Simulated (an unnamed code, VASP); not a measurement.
# Al (Al(100) film of 2 layers) in two plane-wave programs, part 2 of 2

Aim: how closely do two programs agree when they are given the same cell, functional and k mesh? The cell is taken from a series of runs on this material, whose earlier steps may have relaxed, scaled, displaced or heated it; both programs get it as it stands.

VASP 6.6.1 and the unnamed code.

So far: The starting structure; VASP: zone-centre phonons, PBE.

**3. The unnamed code: zone-centre phonons, PBE**

Level of this step: the unnamed code beside VASP: Kohn-Sham DFT, plane waves, PBE (unnamed code).

The unnamed code runs on its default PAW (the set named soft_2) files.

The same cell, functional, mesh and smearing now go to the unnamed code, which takes its cutoff from its data sets.

Input file input.yaml:

```yaml
crystal:
  lattice:
    - [2.7215031953, 0.0, 0.0]
    - [0.0, 2.7215031953, 0.0]
    - [0.0, 0.0, 27.849999752]
  atoms:
    - { symbol: Al, position: [0.0, 0.0, 0.1954931533] }
    - { symbol: Al, position: [0.5, 0.5, 0.2721908724] }
  periodic: [true, true, false]
kpoints:
  mp_grid: { grid: [6, 6, 1] }
hamiltonian:
  xc: pbe
scf:
  occupations: { method: methfessel_paxton, width: 0.2 }
output:
  eigenvalues: true
phonons:
  method: dfpt
  qmesh: [2, 2, 1]
  temperatures: { t_max: 1000, t_step: 50 }
  qpath:
    path: [[0.0, 0.0, 0.0], [0.0, 0.5, 0.0], [0.5, 0.5, 0.0], [0.0, 0.0, 0.0]]
    npoints: 10
```

Command:

```sh
$ dft run input.yaml --threads 4 --pin off --max-ram 16384MiB --backend cpu --events-out ev --progress --plain --runs-dir out
```

Numbers of over 12 decimals in the logs are rounded to 6 here.

Log:

```text
Warning: crystal.symmetry: narrowed to the stabiliser of the run's FFT grids — unitary ops 16 → 8. A phonons.method: dfpt run fills in the rows of the dynamical matrix that it does not solve by its symmetry operations, which is exact only for operations that map its FFT grids onto themselves: filled in by any other, the frequencies could depend on the order in which like atoms are typed, or, by more than the grids' own error, on where the crystal sits among the grids' points. Excluded: 8 operations. The run can therefore solve more perturbations, solve them on more k-points, or both, and cost more. [rest of the remark cut]
Engine: dft, aarch64-unknown-linux-gnu
Pseudopotentials: kind: paw
Pseudopotential: Al, paw, valence charge 3, recommended cutoff 420 eV (normal), Al.paw
Functional definition: PBE
  parameter kappa = 0.804
  parameter beta = 0.066725
  exchange = pbe_x(kappa = kappa, mu = beta*pi^2/3)
  correlation = pbe_c(beta = beta)
Crystal: 2 atoms, lattice volume = 206.273 Å³
Basis set: ecut = 420 eV, 4113 PW (Γ), exchange–correlation on 40×40×384 points (8 copies of the dense FFT grid, shifted against one another)
Bands: 7, of which v1, the nominal top of the filled ones, is band 3 counted from 1 (2 counted from 0)
Symmetry: 16 space group operations
k-points: 10 of 36 (irreducible under 8 space group operations)
Non-local potential: Al, projectors of the file, l = 0: 2, l = 1: 2, l = 2: 1
PAW form: soft (Blöchl's): semilocal exchange-correlation on the pseudo side does not see the compensation charge
PAW one-centre angular grid: Al, 110 points (default); XC on 64 Gauss nodes
Initial density: superposition of atomic densities (neutral atoms: chi_scale 0, normalization atom), corrected by the library's trained network
Initial wavefunctions: pseudopotential atomic-orbital guess
Functional: x = pbe(κ = 0.804, μ = 0.219515), c = pbe(β = 0.066725)
SCF iter   1: F=—  HF=-1074.098893 eV  |F-HF|=—  |Δ(HF+E_count)|=         —  Δρ=2.49e-3  dr2=6.59e-2  ethr=1.77e-3  ⟨swp⟩=9.2  Hψ=922  notcnv=0
preconditioner: auto → LDOS  [insulator: Δε(μ)=0.173 eV  Ē_g=7.344 eV  σ=0.200 eV  W_gap=0.62  n_scr=12 (ndim 8)  ℏωp=6.3 eV  f_vac=0.706  D(μ)=1.32/eV (n_scr^D=8)  ε∞_Penn≈1.7  β→1.0]
SCF iter   2: F=—  HF=-1074.085596 eV  |F-HF|=—  |Δ(HF+E_count)|=   1.33e-2  S|Δr|=    0.00e0  Δρ=1.49e-3  dr2=1.11e-2  ethr=1.10e-3  ⟨swp⟩=1.9  Hψ=168  notcnv=0
SCF iter   3: F=—  HF=-1074.086938 eV  |F-HF|=—  |Δ(HF+E_count)|=   1.34e-3  S|Δr|=    0.00e0  Δρ=2.77e-4  dr2=1.08e-3  ethr=1.86e-4  ⟨swp⟩=2.4  Hψ=101  notcnv=0
SCF iter   4: F=—  HF=-1074.086891 eV  |F-HF|=—  |Δ(HF+E_count)|=   4.71e-5  S|Δr|=    0.00e0  Δρ=4.83e-5  dr2=1.70e-5  ethr=1.80e-5  ⟨swp⟩=2.5  Hψ=109  notcnv=0
SCF iter   5: F=—  HF=-1074.086900 eV  |F-HF|=—  |Δ(HF+E_count)|=   9.16e-6  S|Δr|=    0.00e0  Δρ=1.25e-5  dr2=8.05e-7  ethr=2.83e-7  ⟨swp⟩=2.9  Hψ=117  notcnv=0
SCF iter   6: F=—  HF=-1074.086905 eV  |F-HF|=—  |Δ(HF+E_count)|=   4.83e-6  S|Δr|=    0.00e0  Δρ=2.01e-6  dr2=4.51e-8  ethr=1.34e-8  ⟨swp⟩=2.5  Hψ=108  notcnv=0
SCF iter   7: F=—  HF=-1074.086905 eV  |F-HF|=—  |Δ(HF+E_count)|=   2.29e-8  S|Δr|=    0.00e0  Δρ=3.50e-7  dr2=3.64e-10  ethr=7.51e-10  ⟨swp⟩=2.6  Hψ=111  notcnv=0
SCF iter   8: F=-1074.086905 eV  HF=-1074.086905 eV  |F-HF|=3.05e-10  |Δ(HF+E_count)|=   3.34e-9  S|Δr|=    0.00e0  Δρ=5.10e-8  dr2=4.81e-12  ethr=1.00e-12  ⟨swp⟩=11.0  Hψ=637  notcnv=0
SCF 1 converged in 8 iterations: F = -1074.086905 eV  dr2 = 4.81e-12
  greatest PAW one-centre occupation: 0.479 electrons in one spin orbital (limit 2), on the Al atom at site 1 (counted from 0), in its partial waves of l = 0
NSCF: frozen V_eff on 10 k-points
NSCF: frozen V_eff on 16 k-points
DFPT response loops at q = (0, 0, 0) (fractional): preconditioner auto → none (partly filled bands, converged f_vac=0.718); β = 0.50; Broyden in place of MSR1
NSCF: frozen V_eff on 32 k-points
DFPT response loops at q = (0, -0.5, 0) (fractional): mixed as the last ones told, above
NSCF: frozen V_eff on 32 k-points
DFPT response loops at q = (-0.5, -0.5, 0) (fractional): mixed as the last ones told, above
SCF converged after 8 iterations
Stability not checked: this state was not tested for a lower state beside it, because cold or Methfessel-Paxton smearing, or corrected tetrahedra, fill the levels in a way that the test cannot read (fill_not_monotonic; see scf.lower_state_search)
Free energy (F): -1074.086905 eV
Harris-Foulkes:  -1074.086905 eV  (|F-HF|=3.05e-10)
Internal energy: -1074.075370 eV  (E = F + TS)
E sigma→0 (E₀):  -1074.084022 eV
Entropy (-TS):   -0.011535 eV (-5.767 meV/atom)
Fermi energy:    -4.209987 eV
--- Per-component energies (eV) ---
  E_band       = -47.695896
  E_kinetic    = 42.470804
  E_local      = -2420.957899  (includes V_loc(G=0)·N_el)
  E_nonlocal   = 21.694851
  E_hartree    = 1185.862802
  E_xc         = -77.501621
  E_vxc        = -55.212841  (∫ρ·V_xc dr)
  E_paw        = -934.750629  (= ΣΔE_a)
  E_vpaw       = -7.416417  (= ΣTr[D̂ρ^β])
  E_aug_tail   = -0.000004  (compensation charges beyond the density's cutoff)
  E_ewald      = 1109.106325
  E_smearing   = -0.011535  (= −TS)
  E_closure    = 0.000000  (closes the sum)
  Σ components = -1074.086905   (vs F -1074.086905, Δ=0.00e0)
--- Band table (eV; the first three rows and the last of 10) ---
  k-point 0: bands = ["-14.0063", "-10.3294", "-6.2074", "-1.9520 (-1.9520°)", "-0.3929 (-0.4031°)", "0.2350", "0.8056"]
  k-point 1: bands = ["-13.4563", "-9.7831", "-5.6876", "-1.5203", "-0.8269 (-0.8270°)", "0.1656", "0.8030"]
  k-point 2: bands = ["-11.8198", "-8.1624", "-5.4765", "-4.1691", "-1.8137", "0.2030", "1.8396"]
  k-point 9: bands = ["-5.1899", "-5.1899", "-3.4168", "-3.4168", "-1.8223", "-1.8223", "0.1629"]
  ° read free of the cell's end (the report's vacuum.weakly_bound_levels)
--- Phonons (Γ-DFPT): 4 representative perturbations + reference (Σ response iterations 14) ---
  ASR residual: 6.430e-5 → 0.000e0 eV/Å²; symmetrization residual: 1.543e-7 eV/Å²
  The last average, over the group as it would stand without the narrowing to the FFT grids, took up to 4.441e-16 eV/Å² of the zone centre's force constants
  ASR residual per site (eV/Å²): 6.43e-5 6.42e-5
  Γ frequencies (cm⁻¹): 0.00 0.00 0.00 102.13 142.19 142.19
--- Phonons (arbitrary-q DFPT): 3 irreducible q on the 2×2×1 mesh ---
  q = [0.0000, 0.0000, 0.0000] (star 1, of the zone-centre solve; hermiticity 3.08e-7, symmetrization 6.42e-15, taken by the last average 6.64e-16): -0.00 0.00 0.00 102.13 142.19 142.19
  q = [0.0000, -0.5000, 0.0000] (star 2, 6 solved perturbations on 16 of 36 k-point pairs; hermiticity 4.98e-8, symmetrization 3.83e-10, taken by the last average 6.02e-7): 62.23 62.23 127.40 127.40 303.03 303.03
  q = [-0.5000, -0.5000, 0.0000] (star 1, 4 solved perturbations in 52 linear systems a pass and spin channel, the states on 16 of 36 k-point pairs; hermiticity 1.88e-8, symmetrization 3.07e-11, taken by the last average 5.07e-7): 153.65 153.65 294.13 294.13 364.25 364.25
  sum rule: each row above includes the acoustic sum rule's correction from the zone centre's row sums; it moved no ω² by more than (0.81 cm⁻¹)²
  mesh force constants: q→R imaginary residual 1.26e-17; ASR residual 6.430e-5 → 0.000e0 eV/Å²; symmetrization residual 2.665e-15 eV/Å²
  interpolated dispersion: 31 rows × 6 modes
  density of states and harmonic sums: on the 24×24×1 q-mesh, interpolated from the force constants of a 2×2×1 supercell (no non-analytic term)
  largest difference from the sums on the solved wave vectors: F 9.43e-2 eV, S 1.54e-4 and C_V 5.94e-5 eV/K
  zero-point energy: 0.067535 eV/cell   skipped modes (ω ≤ 0): 11, of them read as no rigid motion or as one in doubt: 8 (5.556e-2 modes/cell left out, lowest -14.91 cm⁻¹)   left out of the sums: 1.01e-2 of the cell's modes: C_V's classical limit lies that fraction below 3 k_B per atom; for a crystal, a wire or a layer, F and S can be off by more, and a phonons.interpolated_qmesh denser along its periods is the remedy for the sampling
```

Wall time 7.5 s (4 threads of Arm Neoverse V2, shared host); peak memory 0.6 GiB.

Reading the cycles: dr2 is the Hartree energy of the density residual (eV), the measure of convergence; HF is the Harris–Foulkes estimate of the energy, which meets the free energy F at convergence.

**4. Differences**

Known differences besides the potentials themselves: the unnamed code cuts the interaction across the vacuum, VASP repeats the sheet with a dipole correction (LDIPOL); VASP's run holds the zone centre alone; the cutoff is 420 eV in the unnamed code and 500 eV in VASP. Total energies have different zeros and are not compared.

Compared:

| quantity | unnamed code | VASP | difference |
| --- | --- | --- | --- |
| optical mode 1 (cm⁻¹) | 102.1 | 102.3 | -0.20 % |
| optical mode 2 to 3 (cm⁻¹) | 142.2 | 143.5 | -0.91 % |

Modes are paired by rising frequency, not by their patterns, so a pair may set unlike modes beside each other; they are those without the splitting of longitudinal modes. Where the cell holds vacuum, a pressure given here is an average over it and none of the material.

**5. Outcome**

* r.m.s. difference of the optical zone-centre modes, each program's sorted by frequency (zone-centre phonons, PBE): 1.1 cm⁻¹
* difference in optical mode 2 to 3 (zone-centre phonons, PBE): -0.9 %

The r.m.s. difference of the optical zone-centre modes, each program's sorted by frequency is 1.1 cm⁻¹ (zone-centre phonons, PBE). Among the rows given in per cent, the largest difference of the zone-centre phonons, PBE pair is in optical mode 2 to 3, -0.9 %. How closely two codes agree says nothing of how well the functional describes the real material.

**A check: the dipole correction in a response run**

The run discussed here is shown in an earlier part, not in this one.

The input of VASP's phonon run of Al at PBE combines linear response (IBRION = 8) with the dipole correction (LDIPOL). VASP doesn't warn of that, but in this version the combination can spoil the modes that move atoms along the normal.

The rerun leaves the dipole correction out. Changes to INCAR:

```diff
-LDIPOL = .TRUE.
-IDIPOL = 3
-DIPOL = 0.5 0.5 0.234
-LVHAR = .TRUE.
+KPAR = 2
```

KPAR shares the k points among the ranks. The runs side by side:

| run | LDIPOL |
| --- | --- |
| first run | on |
| rerun | off |
| finite displacements | on |

The modes in cm⁻¹, with imaginary ones negative and each column sorted, so that a row need not be the same vibration throughout:

| no. | first run | rerun | finite displacements | unnamed code, unchanged |
| --- | --- | --- | --- | --- |
| 1 | 0.0 | 0.0 | 0.0 | 0.0 |
| 2 | 0.0 | 0.0 | 0.0 | 0.0 |
| 3 | 0.0 | 0.0 | 0.0 | 0.0 |
| 4 | 102.3 | 102.4 | 103.7 | 102.1 |
| 5 | 143.5 | 143.5 | 142.2 | 142.2 |
| 6 | 143.5 | 143.5 | 142.2 | 142.2 |

Finite displacements (IBRION = 6) are an independent check, and do work with the dipole correction. Row by row, the rerun and that check differ by at most 1.4 cm⁻¹. The first run was on 1 MPI rank of Intel Xeon Platinum 8488C (Sapphire Rapids), shared host. The new runs used another build of VASP 6.6.1, on 2 MPI ranks of AMD EPYC (Zen 3) in a virtual machine, shared host.

Row by row, the first run and the rerun differ by at most 0.1 cm⁻¹. Row by row, the rerun and the unnamed code differ by at most 1.4 cm⁻¹. The other numbers above are still those of the first settings.

[Lines on the potential files, build, host, timing and source positions are cut from VASP's logs without a mark.]

[Logs are printed without paths, hosts, clocks, repeated set-up lines and the standing remarks that a program may print on its own settings, such as how far it seeks lower states.]

[Hosts, paths, dates, database ids (printed as entryN), source tags and the programs' standing remarks are cut or masked in the printed files.]

[VASP runs that did not converge can be left out without a line of their own.]
